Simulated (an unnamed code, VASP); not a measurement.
# ZrSe2: VASP beside the unnamed code, part 2 of 2

One calculation is typed for both programs; each brings its own data sets. How far apart do they land? The cell is taken from a series of runs on this material, whose earlier steps may have relaxed, scaled, displaced or heated it; both programs get it as it stands.

VASP 6.6.1 and the unnamed code.

So far: The structure; VASP: zone-centre phonons, LDA, pair 1.

## Step 3: unnamed code: zone-centre phonons, LDA, pair 1

Level of this step: the unnamed code beside VASP: Kohn-Sham DFT, plane waves, LDA (unnamed code).

The unnamed code runs on its PAW soft_1 files.

The same cell, functional (in two slightly different forms) and mesh now go to the unnamed code, which takes its cutoff from its data sets.

The input, input.yaml:

```yaml
crystal:
  lattice:
    - [3.7214716623, 0.0, 0.0]
    - [-1.8607358312, 3.1290184457, 0.0]
    - [0.0, 0.0, 30.46]
  atoms:
    - { symbol: Zr, position: [0.3311356092, 0.6622712185, 0.3282994091] }
    - { symbol: Se, position: [0.6677655287, 0.3355310574, 0.3827109489] }
    - { symbol: Se, position: [0.6677655287, 0.3355310574, 0.2738878693] }
  periodic: [true, true, false]
kpoints:
  mp_grid: { grid: [9, 9, 1] }
hamiltonian:
  xc: lda
  pseudopotentials: { kind: paw, paw: { folder: soft_1 }, xc_functional: pbe }
scf:
  occupations: { method: fixed }
output:
  eigenvalues: true
phonons:
  method: dfpt
```

Launch:

```console
> dft run input.yaml --threads 4 --pin off --max-ram 16384MiB --backend cpu --events-out ev --progress --plain --runs-dir out
```

Numbers of over 12 decimals in the logs are rounded to 6 here.

What it wrote:

```text
Warning: crystal.symmetry: narrowed to the stabiliser of the run's FFT grids — unitary ops 4 → 2. A phonons.method: dfpt run fills in the rows of the dynamical matrix that it does not solve by its symmetry operations, which is exact only for operations that map its FFT grids onto themselves: filled in by any other, the frequencies could depend on the order in which like atoms are typed, or, by more than the grids' own error, on where the crystal sits among the grids' points. Excluded: 2 operations. The run can therefore solve more perturbations, solve them on more k-points, or both, and cost more. [rest of the remark cut]
Engine: dft, aarch64-unknown-linux-gnu
Pseudopotentials: kind: paw
Pseudopotential: Zr, paw, valence charge 12, recommended cutoff 420 eV (normal), soft_1/Zr.paw
Pseudopotential: Se, paw, valence charge 16, recommended cutoff 420 eV (normal), soft_1/Se.paw
Functional definition: SPW92
  exchange = slater_x
  correlation = pw_c
Crystal: 3 atoms, lattice volume = 354.693 Å³
Basis set: ecut = 420 eV, 6885 PW (Γ), exchange–correlation on 50×50×432 points (8 copies of the dense FFT grid, shifted against one another)
Bands: 27, of which v1, the nominal top of the filled ones, is band 22 counted from 1 (21 counted from 0)
Symmetry: 4 space group operations
k-points: 25 of 81 (irreducible under 2 space group operations, time reversal used)
Non-local potential: Zr, projectors of the file, l = 0: 3, l = 1: 2, l = 2: 2, l = 3: 1
Non-local potential: Se, projectors of the file, l = 0: 2, l = 1: 2, l = 2: 3, l = 3: 1
PAW form: soft (Blöchl's): semilocal exchange-correlation on the pseudo side does not see the compensation charge
PAW frozen core: Zr, regenerated for the run's functional, and the local potential with it (the file was generated under x = pbe(κ = 0.804, μ = 0.219515), c = pbe(β = 0.066725))
PAW frozen core: Se, regenerated for the run's functional, and the local potential with it (the file was generated under x = pbe(κ = 0.804, μ = 0.219515), c = pbe(β = 0.066725))
PAW one-centre angular grid: Zr, 590 points (default); XC on 64 Gauss nodes
PAW one-centre angular grid: Se, 590 points (default); XC on 64 Gauss nodes
Initial density: superposition of atomic densities (neutral atoms: chi_scale 0, normalization atom)
Initial wavefunctions: pseudopotential atomic-orbital guess
Functional: x = slater, c = lda
SCF iter   1: F=—  HF=-14848.025257 eV  |F-HF|=—  |Δ(HF+E_count)|=         —  Δρ=1.79e-2  dr2=1.77e0  ethr=3.10e-3  ⟨swp⟩=7.3  Hψ=3106  notcnv=0  defer=67
preconditioner: auto → Resta (q_TF=auto, 1.927 Å⁻¹)  ε∞=1.9  [insulator: Δε(μ)=1.095 eV  Ē_g=8.294 eV  n_scr=18 (ndim 8)  ℏωp=7.9 eV  f_vac=0.762  ε∞_Penn≈1.9  vacuum switching on, ρ_ref=5.0e-3 e/Å³]
SCF iter   2: F=—  HF=-14847.524890 eV  |F-HF|=—  |Δ(HF+E_count)|=   5.00e-1  Δρ=7.87e-3  dr2=4.08e-1  ethr=3.10e-3  ⟨swp⟩=3.7  Hψ=1416  notcnv=0  defer=65
SCF iter   3: F=—  HF=-14847.478512 eV  |F-HF|=—  |Δ(HF+E_count)|=   4.64e-2  Δρ=5.14e-3  dr2=2.34e-1  ethr=9.28e-4  ⟨swp⟩=3.8  Hψ=1181  notcnv=0  defer=70
SCF iter   4: F=—  HF=-14847.437864 eV  |F-HF|=—  |Δ(HF+E_count)|=   4.06e-2  Δρ=1.69e-3  dr2=7.37e-3  ethr=5.32e-4  ⟨swp⟩=3.0  Hψ=1022  notcnv=0  defer=69
SCF iter   5: F=—  HF=-14847.438035 eV  |F-HF|=—  |Δ(HF+E_count)|=   1.71e-4  Δρ=3.84e-4  dr2=4.61e-4  ethr=1.67e-5  ⟨swp⟩=3.3  Hψ=1483  notcnv=0  defer=75
SCF iter   6: F=—  HF=-14847.438013 eV  |F-HF|=—  |Δ(HF+E_count)|=   2.13e-5  Δρ=7.61e-5  dr2=2.95e-5  ethr=1.05e-6  ⟨swp⟩=3.4  Hψ=1362  notcnv=0  defer=75
SCF iter   7: F=—  HF=-14847.438015 eV  |F-HF|=—  |Δ(HF+E_count)|=   1.93e-6  Δρ=2.47e-5  dr2=1.67e-6  ethr=6.71e-8  ⟨swp⟩=3.2  Hψ=1351  notcnv=0  defer=73
SCF iter   8: F=—  HF=-14847.438090 eV  |F-HF|=—  |Δ(HF+E_count)|=   7.50e-5  Δρ=4.45e-6  dr2=5.80e-8  ethr=3.80e-9  ⟨swp⟩=3.4  Hψ=1468  notcnv=0  defer=73
SCF iter   9: F=—  HF=-14847.438090 eV  |F-HF|=—  |Δ(HF+E_count)|=   1.37e-7  Δρ=6.38e-7  dr2=1.82e-9  ethr=1.32e-10  ⟨swp⟩=2.5  Hψ=987  notcnv=0  defer=72
SCF iter  10: F=—  HF=-14847.438090 eV  |F-HF|=—  |Δ(HF+E_count)|=   1.27e-8  Δρ=2.12e-7  dr2=1.93e-10  ethr=4.13e-12  ⟨swp⟩=3.4  Hψ=1313  notcnv=0  defer=71
SCF iter  11: F=-14847.438090 eV  HF=-14847.438090 eV  |F-HF|=2.82e-10  |Δ(HF+E_count)|=  8.20e-10  Δρ=3.52e-8  dr2=7.17e-12  ethr=1.00e-12  ⟨swp⟩=23.7  Hψ=6247  notcnv=0
SCF 1 converged in 11 iterations: F = -14847.438090 eV  dr2 = 7.17e-12
  greatest PAW one-centre occupation: 1.000 electrons in one spin orbital (limit 2), on the Se atom at site 2 (counted from 0), in its partial waves of l = 2
DFPT response loops at Γ: preconditioner auto → none (the input reference at scf.mixing.eps_inf says where Resta's filter doesn't serve); β = 0.50; Broyden in place of MSR1
SCF converged after 11 iterations
Free energy (F): -14847.438090 eV
Harris-Foulkes:  -14847.438090 eV  (|F-HF|=2.82e-10)
Internal energy: -14847.438090 eV  (E = F + TS)
E sigma→0 (E₀):  -14847.438090 eV
Fermi energy:    -6.482425 eV
--- Per-component energies (eV) ---
  E_band       = -1540.864527
  E_kinetic    = 539.684392
  E_local      = -94703.882713  (includes V_loc(G=0)·N_el)
  E_nonlocal   = -623.193835
  E_hartree    = 47048.377666
  E_xc         = -323.610451
  E_vxc        = -364.250548  (∫ρ·V_xc dr)
  E_paw        = -6950.335807  (= ΣΔE_a)
  E_vpaw       = -485.975897  (= ΣTr[D̂ρ^β])
  E_aug_tail   = -0.000772  (compensation charges beyond the density's cutoff)
  E_ewald      = 40160.718310
  E_core_change = 4.805120  (= ΣΔE_core)
  E_smearing   = -0.000000  (= −TS)
  E_closure    = -0.000000  (closes the sum)
  Σ components = -14847.438090   (vs F -14847.438090, Δ=0.00e0)
--- Band table (eV; the first three rows and the last of 25) ---
  k-point 0: bands = [... 18 lower, -7.7124, -6.9501, -6.9148, -6.7419, -4.5298, -2.8932, -2.8674, -2.8604, ... 1 higher]
  k-point 1: bands = [... 18 lower, -7.8152, -7.4343, -7.1812, -6.5349, -4.7151, -3.0608, -2.9693, -2.8388, ... 1 higher]
  k-point 2: bands = [... 18 lower, -8.2015, -7.6559, -7.5435, -6.6392, -5.2693, -3.1323, -2.9233, -2.9162, ... 1 higher]
  k-point 24: bands = [... 18 lower, -9.1024, -8.1478, -7.9180, -6.7755, -5.5891, -3.0263, -2.8828, -2.3173, ... 1 higher]
--- Phonons (Γ-DFPT): 9 representative perturbations + reference, on 25 of 81 k-points (Σ response iterations 46) ---
  ASR residual: 6.602e-5 → 0.000e0 eV/Å²; symmetrization residual: 2.482e-5 eV/Å²
  The last average, over the group as it would stand without the narrowing to the FFT grids, took up to 6.077e-6 eV/Å² of the zone centre's force constants
  ASR residual per site (eV/Å²): 6.56e-5 6.08e-5 6.60e-5
  Γ frequencies (cm⁻¹): 0.00 0.00 0.00 45.33 59.07 187.03 195.55 215.44 249.66
  non-analytic LO–TO correction: not included (Born effective charges unavailable; polar crystals: no LO–TO splitting at Γ)
```

Elapsed: 94 s, on 4 threads of Arm Neoverse V1, shared host; peak memory 1.2 GiB.

## Step 4: Side by side

Known differences besides the potentials themselves: the two LDA forms differ slightly; fixed occupations in the unnamed code, narrow Gaussian smearing in VASP; the unnamed code cuts the interaction across the vacuum, VASP repeats the sheet with a dipole correction (LDIPOL); the data sets hold 44 valence electrons in the unnamed code (on its PAW soft_1 files) and 24 in VASP; the cutoff is 420 eV in the unnamed code and 500 eV in VASP; VASP's log shows a relativistic correction to its local exchange, the unnamed code's none. Total energies have different zeros and are not compared.

The two programs side by side:

| quantity | unnamed code | VASP | difference |
| --- | --- | --- | --- |
| frequency 1 of the sorted lists (cm⁻¹) | 0.0 | -163.2 | +163.2 |

That frequency is where the two lists differ most. Here are all the zone-centre modes by rising frequency (cm⁻¹; imaginary ones negative). Three are rigid translations and should lie at zero:

```csv
program,modes
unnamed code,"0.0, 0.0, 0.0, 45.3, 59.1, 187.0, 195.6, 215.4, 249.7"
VASP,"-163.2, -0.2, -0.1, 45.9, 59.1, 188.2, 196.8, 216.1, 347.5"
```

Not compared: the zone-centre modes one by one (VASP has an acoustic mode far from zero). Where the cell holds vacuum, a pressure given here is an average over it and none of the material.

## Step 5: VASP: zone-centre phonons, LDA, pair 2

Second derivatives magnify differences that forces hide, and they need a tight electronic threshold.

The input, INCAR:

```
SYSTEM = ZrSe2
PREC = Accurate
ENCUT = 500
EDIFF = 1E-08
NELM = 120
ISMEAR = 0
SIGMA = 0.01
LREAL = .FALSE.
ALGO = Normal
GGA = CA
NBANDS = 18
LASPH = .TRUE.
LORBIT = 11
LWAVE = .FALSE.
LCHARG = .FALSE.
ISIF = 2
LDIPOL = .TRUE.
IDIPOL = 3
DIPOL = 0.5 0.5 0.328
LVHAR = .TRUE.
IBRION = 8
GGA_COMPAT = .FALSE.
EFERMI = MIDGAP
NELMDL = -8
KPAR = 2
```

The input, POSCAR:

```
ZrSe2
1.0
    3.6130792839      0.0000000000      0.0000000000
   -1.8065396420      3.2228889990      0.0000000000
    0.0000000000      0.0000000000     30.4600000000
Zr Se
1 2
Direct
    0.3351859629      0.6703719259      0.3282994091
    0.6657403518      0.3314807037      0.3827105447
    0.6657403518      0.3314807037      0.2738882735
```

The input, KPOINTS:

```
Automatic mesh
0
Gamma
9 9 1
0 0 0
```

Potentials, in the order of the species: Zr_sv and Se (LDA family, release 64).

Launch:

```console
> mpirun -np 2 vasp_std
```

What it wrote:

```text
[... set-up lines as in an earlier step ...]
 entering main loop
       N       E                     dE             d eps       ncg     rms          rms(c)
DAV:   1     0.165273255770E+03    0.16527E+03   -0.96039E+03  1164   0.927E+02
DAV:   2    -0.202128348104E+01   -0.16729E+03   -0.16362E+03  1232   0.208E+02
DAV:   3    -0.219949611494E+02   -0.19974E+02   -0.19929E+02  1666   0.665E+01
DAV:   4    -0.226304127062E+02   -0.63545E+00   -0.63403E+00  1312   0.106E+01
[...]
DAV:  27    -0.210307986407E+02   -0.89641E-07    0.68146E-10   830   0.965E-05    0.395E-05
DAV:  28    -0.210307986562E+02   -0.15522E-07    0.11113E-09   604   0.332E-05    0.821E-06
DAV:  29    -0.210307986639E+02   -0.76841E-08    0.11060E-09   586   0.239E-05
   1 F= -.21030799E+02 E0= -.21030799E+02  d E =0.000000E+00
 Linear response reoptimize wavefunctions to high precision
DAV:   1    -0.210307986651E+02   -0.12585E-08    0.11360E-09   670   0.125E-05
DAV:   2    -0.210307986651E+02    0.54570E-10    0.11436E-09   548   0.464E-06
[...]
RMM:  12    -0.796788345044E-01   -0.24930E-07    0.59865E-08  2305   0.189E-04    0.230E-05
RMM:  13    -0.796787892054E-01    0.45299E-07    0.43166E-07  2338   0.965E-05    0.637E-06
RMM:  14    -0.796787810911E-01    0.81143E-08   -0.78764E-08  2281   0.521E-05    0.595E-06
 first order change of Fermi-energy   0.55205E+00
 force on displaced ion       2 direction 2 :   0.000  -2.559   0.171
 Linear response progress:
  Degree of freedom:   6/  6
       N       E                     dE             d eps       ncg     rms          rms(c)
RMM:   1    -0.148822061231E+00   -0.14882E+00   -0.12626E-01  2324   0.165E+00
RMM:   2    -0.115384764891E+00    0.33437E-01   -0.18279E-02  1745   0.605E-01    0.230E-01
RMM:   3    -0.112927268626E+00    0.24575E-02   -0.92367E-03  1642   0.305E-01    0.171E-01
RMM:   4    -0.111930155430E+00    0.99711E-03   -0.86926E-04  1684   0.123E-01    0.857E-02
[...]
RMM:  19    -0.112369047977E+00    0.10537E-06   -0.87995E-08  2098   0.349E-05    0.336E-06
RMM:  20    -0.112369028936E+00    0.19042E-07   -0.55183E-08  2079   0.179E-05    0.178E-06
RMM:  21    -0.112369021602E+00    0.73332E-08   -0.26196E-08  2030   0.981E-06    0.142E-06
 first order change of Fermi-energy  -0.29962E-01
 force on displaced ion       2 direction 3 :  -0.000   0.236  -3.847
 Linear response finished
```

Parts of OUTCAR (step 5):

```text
  Total       -0.4818614     -1.5326861      0.1259745      0.0000000      0.0000000      0.0000000
  in kB       -2.1766069     -6.9232665      0.5690371      0.0000000      0.0000000      0.0000000
  external PRESSURE =      -2.8436121 kB  Pullay stress =       0.0000000 kB

 POSITION                                       TOTAL-FORCE (eV/Angst)
 -----------------------------------------------------------------------------------
     -0.00000      2.16053     10.00000        -0.000000      0.003778      0.000000
      1.80654      1.06833     11.65736         0.000000     -0.001889      0.040768
      1.80654      1.06833      8.34264         0.000000     -0.001889     -0.040768
 -----------------------------------------------------------------------------------
    total drift:                                0.000001     -0.000079      0.000003

[... 1 part as in an earlier step ...]

[... 1 further part left out ...]
```

## Step 6: unnamed code: zone-centre phonons, LDA, pair 2

The same cell, functional (in two slightly different forms) and mesh now go to the unnamed code, which takes its cutoff from its data sets.

The cell is taken from a series of runs on this material, whose earlier steps may have relaxed, scaled, displaced or heated it; both programs get it as it stands.

input.yaml, the sections that differ from step 3:

```yaml
crystal:
  lattice:
    - [3.6130792839, 0.0, 0.0]
    - [-1.806539642, 3.222888999, 0.0]
    - [0.0, 0.0, 30.46]
  atoms:
    - { symbol: Zr, position: [0.3351859629, 0.6703719259, 0.3282994091] }
    - { symbol: Se, position: [0.6657403518, 0.3314807037, 0.3827105447] }
    - { symbol: Se, position: [0.6657403518, 0.3314807037, 0.2738882735] }
  periodic: [true, true, false]
# kpoints, hamiltonian, scf, output, phonons: as in step 3
```

Launch:

```console
> dft run input.yaml --threads 4 --pin off --max-ram 16384MiB --backend cpu --events-out ev --progress --plain --runs-dir out
```

What it wrote:

```text
[...]
Crystal: 3 atoms, lattice volume = 354.693 Å³
Basis set: ecut = 420 eV, 6901 PW (Γ), exchange–correlation on 50×50×432 points (8 copies of the dense FFT grid, shifted against one another)
Bands: 27, of which v1, the nominal top of the filled ones, is band 22 counted from 1 (21 counted from 0)
Symmetry: 4 space group operations
[...]
k-point 2: bands = [... 18 lower, -8.2950, -7.3766, -7.3209, -6.6755, -5.3888, -3.0016, -2.9124, -2.8450, ... 1 higher]
  k-point 24: bands = [... 18 lower, -9.0806, -8.2266, -7.8424, -6.7130, -5.6801, -3.0281, -2.6081, -2.4800, ... 1 higher]
[...]
ASR residual: 3.770e-4 → 0.000e0 eV/Å²; symmetrization residual: 1.630e-5 eV/Å²
[...]
ASR residual per site (eV/Å²): 3.77e-4 9.49e-5 1.05e-4
  Γ frequencies (cm⁻¹): 0.00 0.00 0.00 46.10 58.34 187.18 194.98 215.62 249.71
[...]
[key lines of the parts left out:]
SCF converged after 10 iterations
Free energy (F): -14847.437423 eV
Fermi energy:    -6.479131 eV
```

Elapsed: 78 s, on 4 threads of Arm Neoverse V1, shared host; peak memory 1.2 GiB.

## Step 7: Side by side

What differs besides the data sets and the points named for the pairs above, as far as they apply: the data sets hold 44 valence electrons in the unnamed code (on its PAW soft_1 files) and 24 in VASP. Total energies have different zeros and are not compared.

The two programs side by side:

```csv
quantity,unnamed code,VASP,difference
frequency 1 of the sorted lists (cm⁻¹),0.0,-163.2,+163.2
```

That frequency is where the two lists differ most. Here are all the zone-centre modes by rising frequency (cm⁻¹; imaginary ones negative). Three are rigid translations and should lie at zero:

```
program                                                       modes
 unnamed      0.0, 0.0, 0.0, 46.1, 58.3, 187.2, 195.0, 215.6, 249.7
   VASP  -163.2, -0.2, -0.1, 46.5, 59.0, 188.5, 196.2, 216.3, 347.6
```

Not compared: the zone-centre modes one by one (VASP has an acoustic mode far from zero). Where the cell holds vacuum, a pressure given here is an average over it and none of the material.

## Step 8: Outcome

```yaml
difference_in_frequency_1_of_the_sorted_lists_zone_centre_phonons_lda_pair_1: 163 cm⁻¹
difference_in_frequency_1_of_the_sorted_lists_zone_centre_phonons_lda_pair_2: 163 cm⁻¹
```

In words: The difference in frequency 1 of the sorted lists is 163 cm⁻¹ (zone-centre phonons, LDA, pair 1). The data sets hold unlike numbers of valence electrons (44 in the unnamed code and 24 in VASP), so part of the differences may come from the potentials. What causes the difference of the zone-centre phonons, LDA, pair 1 pair stays open here. What causes the difference of the zone-centre phonons, LDA, pair 2 pair stays open here. VASP runs on this material, other cells and data sets included, that failed, so that no pair exists: zone-centre phonons, LDA (crashed). How closely two codes agree says nothing of how well the functional describes the real material.

## Going back: the dipole correction in a response run

The input of VASP's phonon run in step 5 combines linear response (IBRION = 8) with the dipole correction (LDIPOL). VASP doesn't warn of that, but in this version the combination can spoil the modes that move atoms along the normal. The modes show it: a free slab can be moved in any direction at no cost, so three of them must be zero, yet only two lie within 10 cm⁻¹ of zero.

The rerun leaves the dipole correction out. Changes to INCAR:

```diff
-LDIPOL = .TRUE.
-IDIPOL = 3
-DIPOL = 0.5 0.5 0.328
-LVHAR = .TRUE.
-KPAR = 2
+KPAR = 8
```

KPAR shares the k points among the ranks. Before and after:

| run | LDIPOL |
| --- | --- |
| first run | on |
| rerun | off |
| finite displacements | on |

The modes in cm⁻¹, with imaginary ones negative and each column sorted, so that a row need not be the same vibration throughout:

| no. | first run | rerun | finite displacements | unnamed code, unchanged |
| --- | --- | --- | --- | --- |
| 1 | -163.2 | -0.1 | -0.1 | 0.0 |
| 2 | -0.2 | -0.1 | 0.0 | 0.0 |
| 3 | -0.1 | 0.0 | 0.0 | 0.0 |
| 4 | 46.5 | 46.5 | 46.7 | 46.1 |
| 5 | 59.0 | 58.8 | 58.8 | 58.3 |
| 6 | 188.5 | 188.4 | 188.4 | 187.2 |
| 7 | 196.2 | 196.1 | 196.2 | 195.0 |
| 8 | 216.3 | 216.2 | 216.3 | 215.6 |
| 9 | 347.6 | 249.6 | 250.3 | 249.7 |

Finite displacements (IBRION = 6) are an independent check, and do work with the dipole correction. Row by row, the rerun and that check differ by at most 0.8 cm⁻¹. Differences are taken before rounding. The first run was on 2 MPI ranks of Intel Xeon Platinum 8259CL at 2.50GHz (Skylake/Cascade Lake), shared host. The new runs used another build of VASP 6.6.1, on 8 MPI ranks of AMD EPYC (Zen 4) in a virtual machine, shared host.

Other runs of this study shared this setting, and were rerun too (modes are numbered from the lowest):

| run | quantity | first | rerun |
| --- | --- | --- | --- |
| LDA phonon run, first cell vector 3.721 Å | mode 1 (cm⁻¹) | -163.2 | -0.1 |
|  | mode 9 (cm⁻¹) | 347.5 | 249.5 |

Row by row, the first run and the rerun differ most at no. 1 (-163.2 against -0.1 cm⁻¹) and no. 9 (347.6 against 249.6 cm⁻¹). Row by row, the rerun and the unnamed code differ by at most 1.2 cm⁻¹. These values supersede the first ones. Other numbers and conclusions above still rest on the first settings, and may be off too.

[Lines on the potential files, build, host, timing and source positions are cut from VASP's logs without a mark.]

[Logs are printed without paths, hosts, clocks, repeated set-up lines and the standing remarks that a program may print on its own settings, such as how far it seeks lower states.]

[Hosts, paths, dates, database ids (printed as entryN), source tags and the programs' standing remarks are cut or masked in the printed files.]

[VASP runs that did not converge can be left out without a line of their own.]
